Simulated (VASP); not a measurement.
# MoSe2 with AM05: from relaxation to properties, part 4 of 10

Aim: relax MoSe2 with AM05, compute its properties on that cell and hold them against experiment. The start is a cell from a database of measured crystal structures.

VASP 6.6.1, plane waves and PAW; the level of theory is named at each step.

So far, gap on the k-mesh (eV): step 2 (full relaxation (AM05)) 1.22; step 3 (second relaxation) 1.26. The relaxed cell has a = 3.265, c = 13.769 Å (conventional setting).

The database entry behind the starting cell has ideal inner coordinates that were not refined, so it need not match the best structure at ambient conditions.

### 6. Total and projected DOS (AM05)

Level of this step: AM05; plane waves and PAW (Mo_sv, Se) (VASP).

Here the states are counted by energy and projected on the atoms. The mesh is finer than in the run before.

INCAR

```
SYSTEM = MoSe2
PREC = Accurate
ENCUT = 400
EDIFF = 1E-06
NELM = 100
ISMEAR = -5
SIGMA = 0.05
LREAL = .FALSE.
ALGO = Normal
GGA = AM
NBANDS = 42
LORBIT = 11
LWAVE = .FALSE.
LCHARG = .FALSE.
KPAR = 4
NEDOS = 2001
```

POSCAR

```
MoSe2
1.0
    3.2649915246      0.0000000000      0.0000000000
   -1.6324957624      2.8275656034      0.0000000000
    0.0000000000      0.0000000000     13.7693062551
Mo Se
2 4
Direct
    0.3333333333      0.6666666667      0.2500000000
    0.6666666667      0.3333333333      0.7500000000
    0.3333333333      0.6666666667      0.6292567208
    0.6666666667      0.3333333333      0.1292567208
    0.3333333333      0.6666666667      0.8707432792
    0.6666666667      0.3333333333      0.3707432792
```

KPOINTS

```
Automatic mesh
0
Gamma
12 12 3
0 0 0
```

The projector-augmented-wave data sets are Mo_sv and Se (PBE family, release 64).

Command:

```
$ mpirun -np 4 vasp_std
```

The log of the run:

```text
[... set-up lines as in an earlier step ...]
 entering main loop
       N       E                     dE             d eps       ncg     rms          rms(c)
DAV:   1     0.352085816668E+03    0.35209E+03   -0.24764E+04  3632   0.937E+02
DAV:   2    -0.268553665298E+02   -0.37894E+03   -0.36264E+03  3842   0.275E+02
DAV:   3    -0.436011275814E+02   -0.16746E+02   -0.16487E+02  3870   0.528E+01
DAV:   4    -0.437969440191E+02   -0.19582E+00   -0.19557E+00  3752   0.590E+00
DAV:   5    -0.437985932480E+02   -0.16492E-02   -0.16487E-02  3760   0.564E-01    0.271E+01
DAV:   6    -0.424267408106E+02    0.13719E+01   -0.61723E+00  3388   0.149E+01    0.738E+00
DAV:   7    -0.421140039373E+02    0.31274E+00   -0.36759E+00  3252   0.104E+01    0.690E+00
DAV:   8    -0.417208953564E+02    0.39311E+00   -0.54910E-01  3368   0.472E+00    0.165E+00
DAV:   9    -0.417221379132E+02   -0.12426E-02   -0.98977E-02  3786   0.125E+00    0.107E+00
DAV:  10    -0.417192101002E+02    0.29278E-02   -0.12011E-02  3462   0.630E-01    0.164E-01
DAV:  11    -0.417195106924E+02   -0.30059E-03   -0.72289E-04  3596   0.115E-01    0.755E-02
DAV:  12    -0.417196060589E+02   -0.95366E-04   -0.85518E-05  3326   0.355E-02    0.241E-02
DAV:  13    -0.417196554747E+02   -0.49416E-04   -0.73815E-05  3384   0.328E-02    0.176E-02
DAV:  14    -0.417196596679E+02   -0.41932E-05   -0.75733E-06  3328   0.131E-02    0.329E-03
DAV:  15    -0.417196610210E+02   -0.13531E-05   -0.16289E-06  2976   0.456E-03    0.384E-03
DAV:  16    -0.417196611255E+02   -0.10454E-06   -0.17577E-07  2376   0.171E-03
   1 F= -.41719661E+02 E0= -.41719661E+02  d E =0.000000E+00
```

Run time: 44 s. Hardware: 4 MPI ranks of Intel Xeon Platinum 8375C at 2.90GHz (Ice Lake), shared host; peak memory 1.1 GiB.

From OUTCAR (step 6):

```text
   k-points           NKPTS =     38   k-points in BZ     NKDIM =     38   number of bands    NBANDS=     42

   NELECT =      52.0000    total number of electrons

 E-fermi :   5.5604

 k-point     1 :       0.0000    0.0000    0.0000
  band No.  band energies     occupation
    ...
     22       4.3129      2.00000
     23       4.3129      2.00000
     24       4.4319      2.00000
     25       4.7111      2.00000
     26       5.5602      2.00000
     27       8.4037      0.00000
     28       8.4037      0.00000
     29       8.4321      0.00000
     30       8.4321      0.00000
     31       8.6429      0.00000
    ...

  Total       -0.0369564     -0.0369564      0.0561251      0.0000000      0.0000000      0.0000000
  in kB       -0.4657936     -0.4657936      0.7073935      0.0000000      0.0000000      0.0000000
  external PRESSURE =      -0.0747313 kB  Pullay stress =       0.0000000 kB

 POSITION                                       TOTAL-FORCE (eV/Angst)
 -----------------------------------------------------------------------------------
     -0.00000      1.88504      3.44233        -0.000000     -0.000000      0.000000
      1.63250      0.94252     10.32698         0.000000      0.000000      0.000000
     -0.00000      1.88504      8.66443        -0.000000     -0.000000     -0.001604
      1.63250      0.94252      1.77978         0.000000      0.000000     -0.001604
     -0.00000      1.88504     11.98953        -0.000000     -0.000000      0.001604
      1.63250      0.94252      5.10488         0.000000      0.000000      0.001604
 -----------------------------------------------------------------------------------
    total drift:                               -0.000000      0.000000     -0.000000

  FREE ENERGIE OF THE ION-ELECTRON SYSTEM (eV)
  ---------------------------------------------------
  free  energy   TOTEN  =       -41.7196611255 eV

  energy  without entropy=      -41.7196611255  energy(sigma->0) =      -41.71966113

[... 8 parts as in an earlier step ...]

[... 8 further parts left out ...]
```

Numbers from this step:

- irreducible k-points: 38
- Fermi energy: 5.560 eV
- pressure: -0.007473 GPa
- conduction bottom at k: 0.1667, 0.1667, 0
- gap on the k-mesh: 1.191 eV
- least direct gap on the k-mesh: 1.537 eV

The density of states has structure finer than the step of the table below, so its rows give means over 0.5 eV, whole bins alone (the curve runs from -12.0 to 3.00 eV). Peaks (eV: height): total -5.17: 11.0, -3.87: 12.7, -1.78: 11.1, 2.36: 11.7; Mo d -1.78: 3.79, 1.89: 6.55, 2.21: 6.96, 2.36: 7.13; Se p -5.17: 3.66, -5.09: 3.68, -3.87: 4.16, -1.78: 3.82; Se d -3.87: 0.124, -1.78: 0.135, 2.36: 0.235, 2.84: 0.219.

States under -12.0 eV and over 3.0 eV are left out. Table of density of states by energy, zero at the valence-band top; means over each step; values in states/eV/cell:

```csv
energy (eV),total,Mo d,Se p,Se d
-6.5,0,0,0,0
-6.0,0.896,0.0917,0.294,0.00399
-5.5,3.99,0.632,1.29,0.0278
-5.0,6.59,1.25,2.22,0.0474
-4.5,1.76,0.326,0.630,0.00954
-4.0,6.75,1.31,2.22,0.0611
-3.5,3.84,0.891,1.33,0.0340
-3.0,6.21,1.93,2.16,0.0671
-2.5,3.40,1.10,1.12,0.0437
-2.0,6.97,1.96,2.59,0.0588
-1.5,5.73,1.53,2.09,0.0632
-1.0,5.17,2.03,1.48,0.0585
-0.5,4.72,2.21,1.15,0.0391
0.0,0.361,0.216,0.0570,0.00312
0.5,0,0,0,0
1.0,0.0138,0.00689,0.00191,3.1e-4
1.5,3.23,1.91,0.398,0.0533
2.0,7.19,4.47,1.07,0.103
2.5,7.86,4.27,1.50,0.175
```

The gap on this mesh is 1.19 eV. In the top eV of the valence band the largest shares in the PAW spheres are Mo d 47 % and Se p 25 %. The rest lies in smaller channels or between the spheres.

### 7. Zone-centre phonons (AM05)

Zone-centre modes test whether the atoms sit at a minimum within this cell. IBRION = 8 takes the force constants from linear response, which needs tightly converged orbitals.

INCAR

```
SYSTEM = MoSe2
PREC = Accurate
ENCUT = 400
EDIFF = 1E-08
NELM = 100
ISMEAR = 0
SIGMA = 0.05
LREAL = .FALSE.
ALGO = Normal
GGA = AM
NBANDS = 32
LORBIT = 11
LWAVE = .FALSE.
LCHARG = .FALSE.
KPAR = 4
IBRION = 8
LEPSILON = .TRUE.
ISIF = 2
```

POSCAR is that of step 6.

KPOINTS

```
Automatic mesh
0
Gamma
8 8 2
0 0 0
```

Command:

```
$ mpirun -np 4 vasp_std
```

The log of the run:

```text
[... set-up lines as in an earlier step ...]
 entering main loop
       N       E                     dE             d eps       ncg     rms          rms(c)
[... 1 cycle as in an earlier step ...]
DAV:   2    -0.242971223069E+02   -0.38757E+03   -0.37772E+03  1600   0.331E+02
DAV:   3    -0.434165818819E+02   -0.19119E+02   -0.18959E+02  1608   0.651E+01
DAV:   4    -0.437897439215E+02   -0.37316E+00   -0.37173E+00  1568   0.880E+00
DAV:   5    -0.437981897947E+02   -0.84459E-02   -0.84409E-02  1640   0.116E+00    0.271E+01
DAV:   6    -0.424271458917E+02    0.13710E+01   -0.12976E+01  1400   0.195E+01    0.748E+00
DAV:   7    -0.420888308516E+02    0.33832E+00   -0.83735E+00  1416   0.134E+01    0.695E+00
DAV:   8    -0.417211420679E+02    0.36769E+00   -0.13576E+00  1552   0.621E+00    0.174E+00
DAV:   9    -0.417222887518E+02   -0.11467E-02   -0.12808E-01  1624   0.172E+00    0.992E-01
DAV:  10    -0.417185247320E+02    0.37640E-02   -0.24752E-02  1536   0.960E-01    0.130E-01
DAV:  11    -0.417188653645E+02   -0.34063E-03   -0.11734E-03  1664   0.169E-01    0.514E-02
DAV:  12    -0.417189391989E+02   -0.73834E-04   -0.33979E-04  1576   0.104E-01    0.221E-02
DAV:  13    -0.417189827066E+02   -0.43508E-04   -0.83465E-05  1472   0.414E-02    0.159E-02
DAV:  14    -0.417189898766E+02   -0.71700E-05   -0.23385E-05  1640   0.224E-02    0.478E-03
DAV:  15    -0.417189901017E+02   -0.22506E-06   -0.59202E-07  1472   0.348E-03    0.540E-03
DAV:  16    -0.417189901607E+02   -0.58975E-07   -0.57299E-07  1520   0.364E-03    0.162E-03
DAV:  17    -0.417189901787E+02   -0.18019E-07   -0.96899E-08  1560   0.150E-03    0.227E-04
DAV:  18    -0.417189901866E+02   -0.78962E-08   -0.27988E-09   960   0.296E-04
   1 F= -.41718990E+02 E0= -.41718990E+02  d E =-.620499E-26
 Linear response reoptimize wavefunctions to high precision
DAV:   1    -0.417189901889E+02   -0.22947E-08   -0.90215E-10   920   0.149E-04
DAV:   2    -0.417189901888E+02    0.26375E-10   -0.13827E-10   864   0.581E-05
 Linear response G [H, r] |phi>, progress :
  Direction:   1
       N       E                     dE             d eps       ncg     rms
RMM:   1    -0.268862468096E+03   -0.26886E+03    0.45502E+02  2210   0.216E+02
RMM:   2    -0.245919029868E+03    0.22943E+02   -0.15034E+02  2025   0.517E+01
RMM:   3    -0.247872418492E+03   -0.19534E+01   -0.10950E+01  2420   0.120E+01
RMM:   4    -0.248005678429E+03   -0.13326E+00   -0.86491E-01  2515   0.268E+00
RMM:   5    -0.248013475611E+03   -0.77972E-02   -0.82773E-02  2599   0.858E-01
RMM:   6    -0.248014902599E+03   -0.14270E-02   -0.11014E-02  2638   0.297E-01
RMM:   7    -0.248014987075E+03   -0.84476E-04    0.81971E-04  2697   0.648E-02
RMM:   8    -0.248015008845E+03   -0.21769E-04   -0.15898E-03  2789   0.217E-02
RMM:   9    -0.248015009910E+03   -0.10659E-05   -0.79204E-04  2779   0.958E-03
RMM:  10    -0.248015008346E+03    0.15647E-05   -0.25505E-03  2760   0.494E-03
RMM:  11    -0.248015011805E+03   -0.34594E-05   -0.33044E-04  2715   0.326E-03
RMM:  12    -0.248015010111E+03    0.16937E-05    0.93045E-05  2706   0.262E-03
RMM:  13    -0.248015010929E+03   -0.81783E-06    0.48877E-06  2610   0.234E-03
RMM:  14    -0.248015010752E+03    0.17677E-06    0.22301E-05  2443   0.222E-03
RMM:  15    -0.248015010966E+03   -0.21383E-06   -0.76035E-06  2343   0.217E-03
RMM:  16    -0.248015010822E+03    0.14390E-06    0.49453E-05  2290   0.214E-03
 Linear response G [H, r] |phi>, progress :
  Direction:   2
       N       E                     dE             d eps       ncg     rms
RMM:   1    -0.274751192745E+03   -0.27475E+03    0.35503E+02  2251   0.218E+02
RMM:   2    -0.259618718096E+03    0.15132E+02   -0.16080E+02  2057   0.518E+01
RMM:   3    -0.261887095255E+03   -0.22684E+01   -0.13802E+01  2390   0.124E+01
RMM:   4    -0.261966646877E+03   -0.79552E-01   -0.12761E+00  2554   0.291E+00
RMM:   5    -0.261973886720E+03   -0.72398E-02   -0.10532E-01  2664   0.896E-01
RMM:   6    -0.261975399770E+03   -0.15131E-02   -0.13984E-02  2653   0.297E-01
RMM:   7    -0.261975489814E+03   -0.90044E-04   -0.16475E-03  2699   0.679E-02
RMM:   8    -0.261975497708E+03   -0.78944E-05    0.83852E-04  2790   0.223E-02
RMM:   9    -0.261975503589E+03   -0.58808E-05   -0.96357E-04  2787   0.933E-03
RMM:  10    -0.261975504693E+03   -0.11038E-05   -0.18970E-04  2760   0.488E-03
RMM:  11    -0.261975504190E+03    0.50310E-06   -0.21157E-04  2712   0.321E-03
RMM:  12    -0.261975504091E+03    0.99148E-07   -0.48851E-05  2648   0.254E-03
RMM:  13    -0.261975504242E+03   -0.15125E-06   -0.81888E-05  2570   0.227E-03
RMM:  14    -0.261975504228E+03    0.14472E-07   -0.25963E-05  2436   0.215E-03
RMM:  15    -0.261975504233E+03   -0.54805E-08   -0.30688E-05  2299   0.210E-03
RMM:  16    -0.261975504297E+03   -0.64091E-07    0.11052E-05  2267   0.208E-03
 Linear response G [H, r] |phi>, progress :
  Direction:   3
       N       E                     dE             d eps       ncg     rms
RMM:   1    -0.274627012522E+03   -0.27463E+03    0.51693E+02  2321   0.222E+02
RMM:   2    -0.253420296488E+03    0.21207E+02   -0.15616E+02  2014   0.483E+01
RMM:   3    -0.255608501738E+03   -0.21882E+01   -0.15431E+01  2325   0.121E+01
RMM:   4    -0.255716412042E+03   -0.10791E+00   -0.12477E+00  2398   0.292E+00
RMM:   5    -0.255724344521E+03   -0.79325E-02   -0.13687E-01  2534   0.917E-01
RMM:   6    -0.255725380145E+03   -0.10356E-02   -0.15810E-02  2523   0.304E-01
RMM:   7    -0.255725399609E+03   -0.19465E-04    0.52945E-05  2561   0.692E-02
RMM:   8    -0.255725444559E+03   -0.44950E-04   -0.26907E-03  2577   0.242E-02
RMM:   9    -0.255725444690E+03   -0.13144E-06   -0.21888E-03  2587   0.106E-02
RMM:  10    -0.255725446177E+03   -0.14865E-05   -0.17324E-03  2580   0.539E-03
RMM:  11    -0.255725446232E+03   -0.54964E-07   -0.10398E-03  2499   0.391E-03
RMM:  12    -0.255725446384E+03   -0.15249E-06   -0.84473E-04  2507   0.337E-03
RMM:  13    -0.255725446155E+03    0.22910E-06   -0.87301E-04  2350   0.314E-03
RMM:  14    -0.255725446159E+03   -0.37984E-08   -0.73195E-04  2295   0.305E-03
RMM:  15    -0.255725445968E+03    0.19118E-06   -0.88437E-04  2190   0.302E-03
RMM:  16    -0.255725445994E+03   -0.25911E-07   -0.72723E-04  2168   0.300E-03
 Linear response to external field (no local field effect), progress :
  Direction:   1
       N       E                     dE             d eps       ncg     rms          rms(c)
RMM:   1    -0.485237085831E+01   -0.48524E+01   -0.30625E+01  2859   0.780E+00
RMM:   2    -0.530807483328E+01   -0.45570E+00   -0.37921E-01  2129   0.152E+00
RMM:   3    -0.531800223657E+01   -0.99274E-02   -0.35841E-02  2176   0.317E-01
[...]
RMM:   7    -0.570242180633E+00   -0.23012E-04   -0.69557E-05  9352   0.583E-03    0.888E-04
RMM:   8    -0.570256483782E+00   -0.14303E-04   -0.43243E-05  9044   0.301E-03    0.408E-04
RMM:   9    -0.570256093684E+00    0.39010E-06   -0.22618E-05  9260   0.158E-03    0.105E-04
RMM:  10    -0.570257198097E+00   -0.11044E-05   -0.14087E-05  9792   0.859E-04    0.684E-05
RMM:  11    -0.570258572565E+00   -0.13745E-05   -0.92954E-06  9070   0.546E-04    0.175E-05
RMM:  12    -0.570258954362E+00   -0.38180E-06   -0.52238E-06  9837   0.316E-04    0.110E-05
RMM:  13    -0.570259137442E+00   -0.18308E-06   -0.34408E-06 10044   0.196E-04    0.988E-06
RMM:  14    -0.570259274784E+00   -0.13734E-06   -0.19397E-06  9659   0.132E-04    0.624E-06
RMM:  15    -0.570259428041E+00   -0.15326E-06   -0.13356E-06  9502   0.952E-05    0.259E-06
RMM:  16    -0.570259465954E+00   -0.37913E-07   -0.77840E-07  9749   0.688E-05    0.155E-06
RMM:  17    -0.570259519080E+00   -0.53126E-07   -0.57063E-07  9217   0.548E-05    0.836E-07
RMM:  18    -0.570259523581E+00   -0.45011E-08   -0.37355E-07  8920   0.445E-05    0.256E-07
RMM:  19    -0.570259519940E+00    0.36410E-08   -0.30777E-07  6816   0.387E-05    0.700E-07
RMM:  20    -0.570259518060E+00    0.18791E-08   -0.20088E-07  6276   0.354E-05    0.842E-07
RMM:  21    -0.570259506434E+00    0.11626E-07   -0.18174E-07  7262   0.337E-05    0.195E-06
RMM:  22    -0.570259518793E+00   -0.12359E-07   -0.13898E-07  6859   0.323E-05    0.119E-06
RMM:  23    -0.570259523506E+00   -0.47127E-08   -0.12567E-07  6541   0.312E-05    0.102E-06
RMM:  24    -0.570259523418E+00    0.87657E-10   -0.97201E-08  5966   0.305E-05    0.970E-07
 first order change of Fermi-energy  -0.28417E-01
 force on displaced ion       1 direction 1 : -18.207   0.002   0.000
 Born effective charge ion    1 direction 1 :  -1.873   0.000   0.000
 Linear response progress:
  Degree of freedom:   2/  4
       N       E                     dE             d eps       ncg     rms          rms(c)
RMM:   1    -0.927843541605E+00   -0.92784E+00    0.43485E+00  1457   0.156E+01
RMM:   2    -0.729520930574E+00    0.19832E+00   -0.30975E-01  1945   0.251E+00    0.153E-01
RMM:   3    -0.728600558219E+00    0.92037E-03   -0.70976E-03  2203   0.391E-01    0.786E-02
RMM:   4    -0.727455124350E+00    0.11454E-02   -0.11805E-03  2434   0.113E-01    0.378E-02
RMM:   5    -0.727231657056E+00    0.22347E-03   -0.12777E-04  2670   0.332E-02    0.219E-02
RMM:   6    -0.727097582612E+00    0.13407E-03   -0.88026E-05  2409   0.142E-02    0.283E-03
RMM:   7    -0.727105031042E+00   -0.74484E-05   -0.36381E-05  2389   0.431E-03    0.151E-03
RMM:   8    -0.727114143111E+00   -0.91121E-05   -0.67584E-06  2428   0.222E-03    0.527E-04
RMM:   9    -0.727112998068E+00    0.11450E-05   -0.75517E-06  2321   0.918E-04    0.141E-04
RMM:  10    -0.727111657366E+00    0.13407E-05    0.54286E-07  2571   0.402E-04    0.554E-05
RMM:  11    -0.727111552767E+00    0.10460E-06   -0.71088E-07  2636   0.218E-04    0.349E-05
RMM:  12    -0.727111596052E+00   -0.43285E-07   -0.10007E-08  2329   0.165E-04    0.101E-05
RMM:  13    -0.727111537205E+00    0.58848E-07   -0.32146E-08  2714   0.106E-04    0.477E-06
RMM:  14    -0.727111544866E+00   -0.76608E-08    0.13701E-07  2562   0.866E-05    0.356E-06
RMM:  15    -0.727111585598E+00   -0.40732E-07    0.37459E-08  2566   0.765E-05    0.146E-06
RMM:  16    -0.727111588622E+00   -0.30241E-08    0.13811E-07  2525   0.707E-05    0.114E-06
RMM:  17    -0.727111607609E+00   -0.18987E-07    0.95049E-09  2372   0.670E-05    0.780E-07
RMM:  18    -0.727111607561E+00    0.48205E-10    0.41976E-08  2085   0.651E-05    0.510E-07
 first order change of Fermi-energy   0.21863E-03
 force on displaced ion       1 direction 3 :  -0.000   0.000 -27.713
 Born effective charge ion    1 direction 3 :   0.000   0.000  -0.727
 Linear response progress:
  Degree of freedom:   3/  4
       N       E                     dE             d eps       ncg     rms          rms(c)
RMM:   1    -0.761619087766E-01   -0.76162E-01   -0.16160E-02 10267   0.100E+00
RMM:   2    -0.696001215561E-01    0.65618E-02   -0.83598E-03  6983   0.297E-01    0.885E-02
RMM:   3    -0.697499014175E-01   -0.14978E-03   -0.83863E-04  8091   0.652E-02    0.537E-02
RMM:   4    -0.699274522236E-01   -0.17755E-03   -0.89370E-05  7618   0.376E-02    0.650E-03
RMM:   5    -0.699078766878E-01    0.19576E-04   -0.15863E-05  8140   0.864E-03    0.396E-03
RMM:   6    -0.698901795528E-01    0.17697E-04   -0.23143E-06  7747   0.416E-03    0.632E-04
RMM:   7    -0.698914006048E-01   -0.12211E-05   -0.68862E-07  8109   0.105E-03    0.302E-04
RMM:   8    -0.698921423265E-01   -0.74172E-06    0.51249E-08  8046   0.357E-04    0.188E-04
RMM:   9    -0.698928868533E-01   -0.74453E-06   -0.16153E-07  8044   0.201E-04    0.538E-05
RMM:  10    -0.698930421071E-01   -0.15525E-06   -0.65373E-08  8601   0.817E-05    0.192E-05
RMM:  11    -0.698931097663E-01   -0.67659E-07   -0.16893E-07  8361   0.500E-05    0.399E-06
RMM:  12    -0.698931121280E-01   -0.23616E-08   -0.17364E-07  8527   0.357E-05    0.208E-06
RMM:  13    -0.698931165377E-01   -0.44097E-08   -0.21039E-07  7988   0.314E-05    0.103E-06
RMM:  14    -0.698931215257E-01   -0.49880E-08   -0.18099E-07  7105   0.301E-05    0.287E-07
RMM:  15    -0.698931223227E-01   -0.79699E-09   -0.19618E-07  5525   0.291E-05    0.225E-07
RMM:  16    -0.698931227883E-01   -0.46565E-09   -0.19028E-07  5130   0.290E-05    0.143E-07
RMM:  17    -0.698931233473E-01   -0.55894E-09   -0.19137E-07  5082   0.290E-05    0.134E-07
RMM:  18    -0.698931229955E-01    0.35181E-09   -0.18376E-07  4902   0.290E-05    0.121E-07
RMM:  19    -0.698931229629E-01    0.32549E-10   -0.19281E-07  4831   0.289E-05    0.111E-07
RMM:  20    -0.698931231700E-01   -0.20712E-09   -0.19043E-07  4800   0.290E-05    0.120E-07
 first order change of Fermi-energy   0.11756E-01
 force on displaced ion       3 direction 1 :  -8.676  -0.000  -0.001
 Born effective charge ion    3 direction 1 :   0.930  -0.000  -0.000
 Linear response progress:
  Degree of freedom:   4/  4
       N       E                     dE             d eps       ncg     rms          rms(c)
RMM:   1    -0.133829862790E+00   -0.13383E+00   -0.94150E-03  3211   0.112E+00
RMM:   2    -0.122766751912E+00    0.11063E-01   -0.85102E-03  2053   0.315E-01    0.256E-01
RMM:   3    -0.122732390946E+00    0.34361E-04   -0.16166E-03  2132   0.109E-01    0.196E-01
RMM:   4    -0.122781996530E+00   -0.49606E-04   -0.34272E-04  2045   0.652E-02    0.446E-02
RMM:   5    -0.122788666455E+00   -0.66699E-05   -0.85821E-05  1947   0.419E-02    0.118E-02
RMM:   6    -0.122789380987E+00   -0.71453E-06   -0.59137E-06  2192   0.117E-02    0.630E-03
RMM:   7    -0.122788051749E+00    0.13292E-05   -0.78893E-06  2263   0.566E-03    0.261E-03
RMM:   8    -0.122789332333E+00   -0.12806E-05    0.61001E-07  2138   0.235E-03    0.736E-04
RMM:   9    -0.122790803159E+00   -0.14708E-05    0.17014E-06  2250   0.897E-04    0.369E-04
RMM:  10    -0.122792218360E+00   -0.14152E-05   -0.12081E-06  2255   0.397E-04    0.185E-04
RMM:  11    -0.122793297491E+00   -0.10791E-05   -0.17570E-07  2196   0.263E-04    0.714E-05
RMM:  12    -0.122793709742E+00   -0.41225E-06   -0.38217E-07  2209   0.126E-04    0.241E-05
RMM:  13    -0.122793779609E+00   -0.69867E-07   -0.29097E-07  2455   0.570E-05    0.950E-06
RMM:  14    -0.122793802344E+00   -0.22735E-07   -0.24966E-07  2342   0.319E-05    0.361E-06
RMM:  15    -0.122793796205E+00    0.61385E-08   -0.18875E-07  2363   0.257E-05    0.147E-06
RMM:  16    -0.122793794224E+00    0.19817E-08   -0.15931E-07  2216   0.227E-05    0.625E-07
RMM:  17    -0.122793793614E+00    0.60988E-09   -0.13381E-07  1762   0.219E-05    0.196E-07
RMM:  18    -0.122793794357E+00   -0.74275E-09   -0.17304E-07  1536   0.217E-05    0.111E-07
RMM:  19    -0.122793794242E+00    0.11470E-09   -0.15915E-07  1472   0.217E-05    0.389E-08
 first order change of Fermi-energy   0.36476E+00
 force on displaced ion       3 direction 3 :  -0.000   0.000 -15.449
 Born effective charge ion    3 direction 3 :   0.000   0.000   0.363
 Born effective charges drift removed
 Linear response finished
```

Wall time 14 min (4 MPI ranks); peak memory 2.2 GiB; 55 min of CPU time.

[end of part 4 of 10]

[Lines on the potential files, build, host, timing and source positions are cut from VASP's logs without a mark.]

[Logs are printed without paths, hosts, clocks, repeated set-up lines and the standing remarks that a program may print on its own settings, such as how far it seeks lower states.]

[Hosts, paths, dates, database ids (printed as entryN), source tags and the programs' standing remarks are cut or masked in the printed files.]

[In band tables of VASP the shares of atoms and orbitals are scaled to a sum of 1 inside the atoms' spheres.]
